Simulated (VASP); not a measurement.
# Eu3Si (Pm-3m) in VASP: a series of runs

Eu3Si is run at these levels: PBE+U; tasks: single point.

Everything below comes from runs of VASP 6.6.1. Logs are shortened: lines on timing, memory, paths and dates and some standing lists are left out, and cuts for length are marked.

## 1. The cell of the first run

The structure is cubic, space group Pm-3m (No. 221). Conventional cell: a = 4.907 Å, b = 4.907 Å, c = 4.907 Å, α = 90.00°, β = 90.00°, γ = 90.00°. Eu (site symmetry 4/mmm) has 8 Eu at 3.47 Å and 4 Si at 3.47 Å within 4.6 Å. Within 4.6 Å of Si (site symmetry m-3m) lie 12 Eu at 3.47 Å.

## 2. Single point, PBE+U, collinear spin (29.54 Å³/atom)

Contents of INCAR:

```
ALGO = Normal
EDIFF = 1E-6
ENCUT = 520
GGA = PE
ISIF = 2
ISMEAR = 0
ISPIN = 2
LASPH = True
LCHARG = True
LDAU = True
LDAUJ = 0 0
LDAUL = 3 -1
LDAUPRINT = 1
LDAUTYPE = 2
LDAUU = 6 0
LELF = True
LMAXMIX = 6
LORBIT = 11
LREAL = False
LVHAR = True
LWAVE = False
MAGMOM = 7.79 7.79 7.79 -0.19
NBANDS = 40
NELM = 150
PREC = Accurate
SIGMA = 0.05
```

Contents of KPOINTS:

```
k-points
0
Gamma
  6 6 6
```

Contents of POSCAR:

```
Eu3Si
1.0
    4.9072095056      0.0000000000      0.0000000000
    0.0000000000      4.9072095056      0.0000000000
    0.0000000000      0.0000000000      4.9072095056
Eu Si
3 1
Direct
    0.0000000000      0.5000000000      0.5000000000
    0.5000000000      0.5000000000      0.0000000000
    0.5000000000      0.0000000000      0.5000000000
    0.0000000000      0.0000000000      0.0000000000
```

Potentials or basis: VASP PAW PBE potentials, release 64 (Eu, Si).

Launch:

```console
$ cat potpaw_PBE.64/Eu/POTCAR potpaw_PBE.64/Si/POTCAR > POTCAR
$ mpirun -np 1 vasp_std > vasp.out
```

OUTCAR:

```text
EDIFF = 1E-6
   ENCUT = 520
   GGA = PE
   ISIF = 2
   ISMEAR = 0
   ISPIN = 2
   LASPH = True
   LORBIT = 11
   LREAL = False
   NELM = 150
   PREC = Accurate

 ion  position               nearest neighbor table
   1  0.000  0.500  0.500-   2 3.47   3 3.47   2 3.47   3 3.47   2 3.47   3 3.47   2 3.47   3 3.47

   2  0.500  0.500  0.000-   1 3.47   3 3.47   1 3.47   3 3.47   3 3.47   3 3.47   1 3.47   1 3.47

   3  0.500  0.000  0.500-   1 3.47   2 3.47   2 3.47   1 3.47   2 3.47   2 3.47   1 3.47   1 3.47

   4  0.000  0.000  0.000-

  LATTYP: Found a simple cubic cell.
 ALAT       =     4.9072095056

  Lattice vectors:

 A1 = (   4.9072095056,   0.0000000000,   0.0000000000)
 A2 = (   0.0000000000,   4.9072095056,   0.0000000000)
 A3 = (   0.0000000000,   0.0000000000,   4.9072095056)

Analysis of symmetry for initial positions (statically):
=====================================================================
 Subroutine PRICEL returns:
 Original cell was already a primitive cell.

 Routine SETGRP: Setting up the symmetry group for a
 simple cubic supercell.

 Subroutine GETGRP returns: Found 48 space group operations
 (whereof 48 operations were pure point group operations)
 out of a pool of 48 trial point group operations.

The static configuration has the point symmetry O_h .

Analysis of symmetry for dynamics (positions and initial velocities):
=====================================================================
 Subroutine PRICEL returns:
 Original cell was already a primitive cell.

 Routine SETGRP: Setting up the symmetry group for a
 simple cubic supercell.

 Subroutine GETGRP returns: Found 48 space group operations
 (whereof 48 operations were pure point group operations)
 out of a pool of 48 trial point group operations.

The dynamic configuration has the point symmetry O_h .

Analysis of structural, dynamic, and magnetic symmetry:
=====================================================================
 Subroutine PRICEL returns:
 Original cell was already a primitive cell.

 Routine SETGRP: Setting up the symmetry group for a
 simple cubic supercell.

 Subroutine GETGRP returns: Found 48 space group operations
 (whereof 48 operations were pure point group operations)
 out of a pool of 48 trial point group operations.

The overall configuration has the point symmetry O_h .

 Subroutine INISYM returns: Found 48 space group operations
 (whereof 48 operations are pure point group operations),
 and found     1 'primitive' translations

----------------------------------------------------------------------------------------

                                     Primitive cell

  volume of cell :     118.1691

  direct lattice vectors                    reciprocal lattice vectors
     4.907209506  0.000000000  0.000000000     0.203781803  0.000000000  0.000000000
     0.000000000  4.907209506  0.000000000     0.000000000  0.203781803  0.000000000
     0.000000000  0.000000000  4.907209506     0.000000000  0.000000000  0.203781803

  length of vectors
     4.907209506  4.907209506  4.907209506     0.203781803  0.203781803  0.203781803

  position of ions in fractional coordinates (direct lattice)
     0.000000000  0.500000000  0.500000000
     0.500000000  0.500000000  0.000000000
     0.500000000  0.000000000  0.500000000
     0.000000000  0.000000000  0.000000000

  ion indices of the primitive-cell ions
   primitive index   ion index
                 1           1
                 2           2
                 3           3
                 4           4

----------------------------------------------------------------------------------------

 KPOINTS: k-points

Automatic generation of k-mesh.
 Grid dimensions read from file:
 generate k-points for:    6    6    6

 Generating k-lattice:
[... 59 lines left out ...]
   EDIFFG = 0.1E-04   stopping-criterion for IOM
   NSW    =      0    number of steps for IOM
   IBRION =     -1    ionic relax: 0-MD 1-quasi-New 2-CG
   NFREE  =      0    steps in history (QN), initial steepest desc. (CG)
   ISIF   =      2    stress and relaxation
   ISYM   =      2    0-nonsym 1-usesym 2-fastsym
   POTIM  = 0.5000    time-step for ionic-motion
   TEBEG  =    0.0;   TEEND  =   0.0 temperature during run
   PSTRESS=    0.0 pullay stress
   NELECT =      55.0000    total number of electrons
   NUPDOWN=      -1.0000    fix difference up-down
   EMIN   =  10.00;   EMAX   =-10.00  energy-range for DOS
   EFERMI =   0.00;   METHOD = LEGACY
   ISMEAR =     0;   SIGMA  =   0.05  broadening in eV -4-tet -1-fermi 0-gaus
   EFERMI_NEDOS =   21; number of points for ismear=-14 and -15
   IALGO  =     38    algorithm
   IMIX   =      4    mixing-type and parameters
     AMIX     =   0.40;   BMIX     =  1.00
     AMIX_MAG =   1.60;   BMIX_MAG =  1.00
  volume/ion in A,a.u.               =      29.54       199.36
  Fermi-wavevector in a.u.,A,eV,Ry     =   1.268706  2.397507 21.900154  1.609616
  Thomas-Fermi vector in A             =   2.401787
   LORBIT       =     11    0 simple, 1 ext, 2 COOP (PROOUT), +10 PAW based schemes
 LDA+U is selected, type is set to LDAUTYPE =  2
   angular momentum for each species LDAUL =     3   -1
   U (eV)           for each species LDAUU =   6.0  0.0
   J (eV)           for each species LDAUJ =   0.0  0.0
   GGA     = PE    functional components
   LHFCALC =     F    Hartree Fock is set to
   AEXX    =    0.0000 exact exchange contribution
   IVDW    =     0    specifies the selected vdW correction
   LEPSILON=     F    determine dielectric tensor
   LRPA    =     F    only Hartree local field effects (RPA)
 spin polarized calculation
 Gauss-broadening in eV      SIGMA  =   0.05
  energy-cutoff  :      520.00
  volume of cell :      118.17
 maximum number of plane-waves:      3218
   NGX = 19   NGY = 19   NGZ = 19

atom =   1  type =  1  l = 3

 onsite density matrix

spin component  1
[... 103 lines left out ...]
  o =  0.0002  v =  0.0000  0.0000  0.0000  0.0000  0.0000  0.0000  0.0000 -0.6124  0.0000  0.7906  0.0000 -0.0000  0.0000  0.0000      0.0000  0.0000  0.0000  0.0000  0.0000  0.0000  0.0000  0.0000  0.0000  0.0000  0.0000  0.0000  0.0000  0.0000
  o =  0.0003  v =  0.0000  0.0000  0.0000  0.0000  0.0000  0.0000  0.0000  0.0000 -0.0000 -0.0000  0.8788  0.0007  0.4772 -0.0041      0.0000  0.0000  0.0000  0.0000  0.0000  0.0000  0.0000  0.0000  0.0000  0.0000  0.0000  0.0000  0.0000  0.0000
  o =  0.0003  v =  0.0000  0.0000  0.0000  0.0000  0.0000  0.0000  0.0000  0.0000  0.0000 -0.0000  0.0037 -0.1609  0.0020  0.9870      0.0000  0.0000  0.0000  0.0000  0.0000  0.0000  0.0000  0.0000  0.0000  0.0000  0.0000  0.0000  0.0000  0.0000
  o =  0.0006  v =  0.0000  0.0000  0.0000  0.0000  0.0000  0.0000  0.0000 -0.0000 -1.0000 -0.0000 -0.0000  0.0000  0.0000  0.0000      0.0000  0.0000  0.0000  0.0000  0.0000  0.0000  0.0000  0.0000  0.0000  0.0000  0.0000  0.0000  0.0000  0.0000
  o =  0.0007  v =  0.0000  0.0000  0.0000  0.0000  0.0000  0.0000  0.0000 -0.7906  0.0000 -0.6124  0.0000 -0.0000 -0.0000 -0.0000      0.0000  0.0000  0.0000  0.0000  0.0000  0.0000  0.0000  0.0000  0.0000  0.0000  0.0000  0.0000  0.0000  0.0000
  o =  0.0008  v =  0.0000  0.0000  0.0000  0.0000  0.0000  0.0000  0.0000  0.0000 -0.0000  0.0000  0.4772 -0.0014 -0.8788 -0.0002      0.0000  0.0000  0.0000  0.0000  0.0000  0.0000  0.0000  0.0000  0.0000  0.0000  0.0000  0.0000  0.0000  0.0000
  o =  0.0008  v =  0.0000  0.0000  0.0000  0.0000  0.0000  0.0000  0.0000 -0.0000  0.0000 -0.0000  0.0007  0.9870 -0.0013  0.1609      0.0000  0.0000  0.0000  0.0000  0.0000  0.0000  0.0000  0.0000  0.0000  0.0000  0.0000  0.0000  0.0000  0.0000
  o =  0.9666  v =  0.0000  1.0000 -0.0000 -0.0000 -0.0000 -0.0000  0.0000  0.0000  0.0000  0.0000  0.0000  0.0000  0.0000  0.0000      0.0000  0.0000  0.0000  0.0000  0.0000  0.0000  0.0000  0.0000  0.0000  0.0000  0.0000  0.0000  0.0000  0.0000
  o =  0.9683  v =  0.0000  0.0000  0.0000  0.2555  0.0273  0.1864 -0.9483  0.0000  0.0000  0.0000  0.0000  0.0000  0.0000  0.0000      0.0000  0.0000  0.0000  0.0000  0.0000  0.0000  0.0000  0.0000  0.0000  0.0000  0.0000  0.0000  0.0000  0.0000
  o =  0.9683  v =  0.0000  0.0000 -0.0000  0.7664 -0.0091  0.5591  0.3162  0.0000  0.0000  0.0000  0.0000  0.0000  0.0000  0.0000      0.0000  0.0000  0.0000  0.0000  0.0000  0.0000  0.0000  0.0000  0.0000  0.0000  0.0000  0.0000  0.0000  0.0000
  o =  0.9727  v = -0.6124  0.0000  0.7906 -0.0000 -0.0000  0.0000  0.0000  0.0000  0.0000  0.0000  0.0000  0.0000  0.0000  0.0000      0.0000  0.0000  0.0000  0.0000  0.0000  0.0000  0.0000  0.0000  0.0000  0.0000  0.0000  0.0000  0.0000  0.0000
  o =  0.9735  v =  0.0000 -0.0000 -0.0000 -0.0974 -0.9858  0.1335 -0.0284  0.0000  0.0000  0.0000  0.0000  0.0000  0.0000  0.0000      0.0000  0.0000  0.0000  0.0000  0.0000  0.0000  0.0000  0.0000  0.0000  0.0000  0.0000  0.0000  0.0000  0.0000
  o =  0.9735  v =  0.0000 -0.0000  0.0000  0.5813 -0.1652 -0.7968 -0.0048  0.0000  0.0000  0.0000  0.0000  0.0000  0.0000  0.0000      0.0000  0.0000  0.0000  0.0000  0.0000  0.0000  0.0000  0.0000  0.0000  0.0000  0.0000  0.0000  0.0000  0.0000
  o =  0.9739  v = -0.7906 -0.0000 -0.6124  0.0000  0.0000 -0.0000 -0.0000  0.0000  0.0000  0.0000  0.0000  0.0000  0.0000  0.0000      0.0000  0.0000  0.0000  0.0000  0.0000  0.0000  0.0000  0.0000  0.0000  0.0000  0.0000  0.0000  0.0000  0.0000

 number of electron      55.0000031 magnetization      21.6948674

 Free energy of the ion-electron system (eV)
  ---------------------------------------------------
  ext. energy  EPLUGINS =         0.00000000
  ---------------------------------------------------
  free energy    TOTEN  =       -38.18734846 eV

  energy without entropy =      -38.18452018  energy(sigma->0) =      -38.18593432

 E-fermi :   3.4428     XC(G=0):  -9.8027

 val. band max:        3.4383274504   @ k =   0.3333   0.3333   0.1667
 cond. band min:       3.5211049736   @ k =   0.1667   0.1667   0.1667
 fundamental gap:      0.0827775231
 Fermi energy:         3.4428140467

 spin component 1

 k-point     1 :       0.0000    0.0000    0.0000
  band No.  band energies     occupation
      1     -37.2649      1.00000
      2     -37.1120      1.00000
      3     -37.1120      1.00000
      4     -16.6510      1.00000
      5     -16.6510      1.00000
      6     -16.6510      1.00000
[... 829 lines left out ...]
     38       2.8246      1.00000
     39       2.8246      1.00000
 Fermi energy:         3.4428140467

 spin component 2

 k-point     1 :       0.0000    0.0000    0.0000
  band No.  band energies     occupation
      1     -34.1056      1.00000
      2     -33.9163      1.00000
      3     -33.9163      1.00000
      4     -14.4196      1.00000
      5     -14.4196      1.00000
      6     -14.4196      1.00000
[... 829 lines left out ...]
     38      11.7241      0.00000
     39      12.3303      0.00000
 [bands above 39 left out]

------------------------ aborting loop because EDIFF is reached ----------------------------------------

  FORCE on cell =-STRESS in cart. coord.  units (eV):
  Direction    XX          YY          ZZ          XY          YZ          ZX
  --------------------------------------------------------------------------------------
  -------------------------------------------------------------------------------------
  Total        1.2120488      1.2120488      1.2120488     -0.0000000      0.0000000     -0.0000000
  in kB       16.4333796     16.4333796     16.4333796     -0.0000000      0.0000000     -0.0000000
  external PRESSURE =      16.4333796 kB  Pullay stress =       0.0000000 kB

 VOLUME and BASIS-vectors are now :
 -----------------------------------------------------------------------------
  energy-cutoff  :      520.00
  volume of cell :      118.17
      direct lattice vectors                 reciprocal lattice vectors
     4.907209506  0.000000000  0.000000000     0.203781803  0.000000000  0.000000000
     0.000000000  4.907209506  0.000000000     0.000000000  0.203781803  0.000000000
     0.000000000  0.000000000  4.907209506     0.000000000  0.000000000  0.203781803

 POSITION                                       TOTAL-FORCE (eV/Angst)
 -----------------------------------------------------------------------------------
      0.00000      2.45360      2.45360         0.000000      0.000000      0.000000
      2.45360      2.45360      0.00000         0.000000      0.000000      0.000000
      2.45360      0.00000      2.45360         0.000000      0.000000      0.000000
      0.00000      0.00000      0.00000         0.000000      0.000000      0.000000
 -----------------------------------------------------------------------------------
    total drift:                                0.000000      0.000000      0.000000

  FREE ENERGIE OF THE ION-ELECTRON SYSTEM (eV)
  ---------------------------------------------------
  free  energy   TOTEN  =       -38.1873484582 eV

  energy  without entropy=      -38.1845201784  energy(sigma->0) =      -38.18593432

 total charge

# of ion       s       p       d       f       tot
--------------------------------------------------
    1        2.069   5.741   0.342   6.793  14.945
    2        2.069   5.741   0.342   6.793  14.945
    3        2.069   5.741   0.342   6.793  14.945
    4        0.765   0.808   0.000   0.000   1.573
--------------------------------------------------
tot          6.972  18.031   1.026  20.379  46.407

 magnetization (x)

# of ion       s       p       d       f       tot
--------------------------------------------------
    1        0.003  -0.103   0.120   6.786   6.806
    2        0.003  -0.103   0.120   6.786   6.806
    3        0.003  -0.103   0.120   6.786   6.806
    4       -0.016  -0.076   0.000   0.000  -0.092
--------------------------------------------------
tot         -0.008  -0.385   0.360  20.358  20.325
```

Run time: 6.2 min. Hardware: 1 thread of Intel Xeon Platinum 8488C (Sapphire Rapids), shared host; peak memory 0.34 GiB.

What came out:

```yaml
Free_energy: -38.1873 eV
Pressure: 1.6 GPa
Net_moment: 21.69 μB per cell
Site_moments: Eu +6.81; Si -0.09 μB
Valence_electrons_inside_the_program's_atomic_spheres: Eu 14.95; Si 1.57
```

Levels at points of the mesh, in eV from the Fermi level:
Spin up:
| k point | band 36 | band 37 | band 38 | band 39 | band 40 |
| --- | --- | --- | --- | --- | --- |
| (0.00, 0.00, 0.00) | -0.76 | -0.76 | -0.35 | -0.35 | -0.35 |
| (0.50, 0.00, 0.00) | -1.16 | -0.88 | -0.88 | 0.31 | 0.91 |
| (0.50, 0.50, 0.00) | -1.56 | -1.15 | -0.33 | 0.71 | 0.71 |
| (0.50, 0.50, 0.50) | -1.34 | -1.34 | -0.62 | -0.62 | -0.62 |
Spin down:
| k point | band 14 | band 15 | band 16 | band 17 | band 18 | band 19 | band 20 | band 21 |
| --- | --- | --- | --- | --- | --- | --- | --- | --- |
| (0.00, 0.00, 0.00) | -2.12 | -0.05 | -0.05 | 0.17 | 0.17 | 0.17 | 0.65 | 0.65 |
| (0.50, 0.00, 0.00) | -2.83 | -0.78 | -0.78 | -0.50 | 1.31 | 1.58 | 2.58 | 2.90 |
| (0.50, 0.50, 0.00) | -1.85 | -1.85 | -1.27 | 0.70 | 1.56 | 1.56 | 2.09 | 2.89 |
| (0.50, 0.50, 0.50) | -0.59 | -0.59 | -0.59 | -0.31 | -0.31 | -0.31 | 3.16 | 3.32 |

Eigenvalues of the final occupation matrices:
| site | spin | trace | eigenvalues |
| --- | --- | --- | --- |
| site 1 f | 1 | 6.80 | 0.97 0.97 0.97 0.97 0.97 0.97 0.97 |
| site 1 f | 2 | 0.00 | 0.00 0.00 0.00 0.00 0.00 0.00 0.00 |
| site 2 f | 1 | 6.80 | 0.97 0.97 0.97 0.97 0.97 0.97 0.97 |
| site 2 f | 2 | 0.00 | 0.00 0.00 0.00 0.00 0.00 0.00 0.00 |
| site 3 f | 1 | 6.80 | 0.97 0.97 0.97 0.97 0.97 0.97 0.97 |
| site 3 f | 2 | 0.00 | 0.00 0.00 0.00 0.00 0.00 0.00 0.00 |

Caveat: the highest band isn't always empty, so the run may have too few bands; spin-orbit coupling is left out, which moves the levels of the heavy elements.

(Part 1 of 2 ends here.)

Follow-up:

There is a warning in the output of one of the VASP runs behind these results (Eu3Si, PBE+U, 6×6×6 mesh):

```
Your highest band is occupied at some k-points! Unless you are
performing a calculation for an insulator or semiconductor, without
unoccupied bands, you have included TOO FEW BANDS!! Please increase
the parameter NBANDS in file INCAR to ensure that the highest band
is unoccupied at all k-points. It is always recommended to include
a few unoccupied bands to accelerate the convergence of
molecular-dynamics runs (even for insulators or semiconductors),
since the presence of unoccupied bands improves wavefunction
prediction and helps to suppress 'band-crossings'.
```

With 40 bands the highest one wasn't always empty. A run without an empty band can't tell whether further states should be occupied, and if they should, its results are off.

The run was repeated with this line in the INCAR, and nothing else changed:

```
NBANDS = 56
```

The warning no longer appears.

|  | first run | second run |
| --- | --- | --- |
| energy per atom, σ → 0 (eV) | -9.5465 | -9.5465 |
| pressure (GPa) | 1.64 | 1.66 |
| size of the cell's net moment (μB) | 21.69 | 21.69 |

Here the values hardly move, which could only be known by checking.

Both runs used VASP 6.6.1, the later one in a build with local bug fixes. The second took 5.7 min on one core of an Intel Xeon Platinum 8375C, on a shared host.
